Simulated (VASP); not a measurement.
The system is HfZrSe3.

```xyz
5
Lattice="4.6138 0.0000 0.0000 0.0000 4.6138 0.0000 0.0000 0.0000 4.6138" Properties=species:S:1:pos:R:3 pbc="T T T"
Zr    2.3069    2.3069    2.3069
Hf    0.0000    0.0000    0.0000
Se    2.3069    2.3069    0.0000
Se    0.0000    2.3069    2.3069
Se    2.3069    0.0000    2.3069
```

The cell was generated, and may not be a known phase.

```yaml
Program: VASP 6.6.1
Task: relaxation of cell and atoms
Functional: PBE
Potentials_or_basis: VASP PAW PBE potentials, release 64 (Zr_sv, Hf_pv, Se)
Cutoff: 500 eV
k_mesh: 3 × 3 × 3
Occupations: gaussian, width 0.15 eV
Spin: no spin polarisation
```

At the start: pressure 40.4 GPa; volume 19.64 Å³/atom.

**Question.** Where does the relaxation end?

**Answer.** Over 4 steps the energy falls by 676.3 meV/atom and the volume is 26.74 Å³/atom (+36.1 %); space group Pm-3m (No. 221, to 0.1 Å) before and after.

Step by step:
| step | energy change (eV) | largest force (eV/Å) | pressure (GPa) | volume (Å³) |
| --- | --- | --- | --- | --- |
| 1 | 0.0000 | 0.0000 | 40.38 | 98.21 |
| 2 | -0.8963 | 0.0000 | -11.02 | 186.71 |
| 3 | -3.3737 | 0.0000 | -1.16 | 135.25 |
| 4 | -3.3813 | 0.0000 | -0.39 | 133.69 |

Final structure:
```
Zr Hf Se
1.0
     5.11333    0.00000    0.00000
     0.00000    5.11333    0.00000
     0.00000    0.00000    5.11333
Zr Hf Se
1 1 3
Direct
  0.50000 0.50000 0.50000
  0.00000 0.00000 0.00000
  0.50000 0.50000 0.00000
  0.00000 0.50000 0.50000
  0.50000 0.00000 0.50000
```

Caveat: the k points lie up to 0.41 Å⁻¹ apart in the final cell; the volume moved by over 15 % at a fixed basis, so the end points are rough; the highest band isn't always empty, so the run may have too few bands.

Timing: the PBE cell relaxation behind this (5 atoms in its input) took 3.3 min (wall time) on one MPI rank of Intel Xeon (Emerald Rapids). The command was `mpirun -np 1 vasp_std > vasp.out`. The host was shared with other jobs.

A second look at the settings:

The output of the VASP run above holds a warning:

```
Your highest band is occupied at some k-points! Unless you are
performing a calculation for an insulator or semiconductor, without
unoccupied bands, you have included TOO FEW BANDS!! Please increase
the parameter NBANDS in file INCAR to ensure that the highest band
is unoccupied at all k-points. It is always recommended to include
a few unoccupied bands to accelerate the convergence of
molecular-dynamics runs (even for insulators or semiconductors),
since the presence of unoccupied bands improves wavefunction
prediction and helps to suppress 'band-crossings'.
```

With 24 bands the highest one wasn't always empty. A run without an empty band can't tell whether further states should be occupied, and if they should, its results are off.

So the calculation was run again with this line in the INCAR, and nothing else changed:

```
NBANDS = 34
```

The warning no longer appears.

|  | first run | second run |
| --- | --- | --- |
| energy per atom, σ → 0 (eV) | -5.9194 | -5.9253 |
| relaxed volume per atom (Å³) | 26.74 | 26.69 |
| relaxed length of the first cell vector (Å) | 5.113 | 5.110 |

With the change the energy per atom falls by 0.0059 eV. As far as this setting goes, the second run's values are the better ones. But the second run ends far from its input cell, whose plane waves it kept, so it should be relaxed again from there. The other settings and the input cell are as before, and weren't tested.

Both runs used VASP 6.6.1, the later one in a build with local bug fixes that don't change this comparison. The second took 70 s on one core of an Intel Xeon 6975P-C, on a shared host.
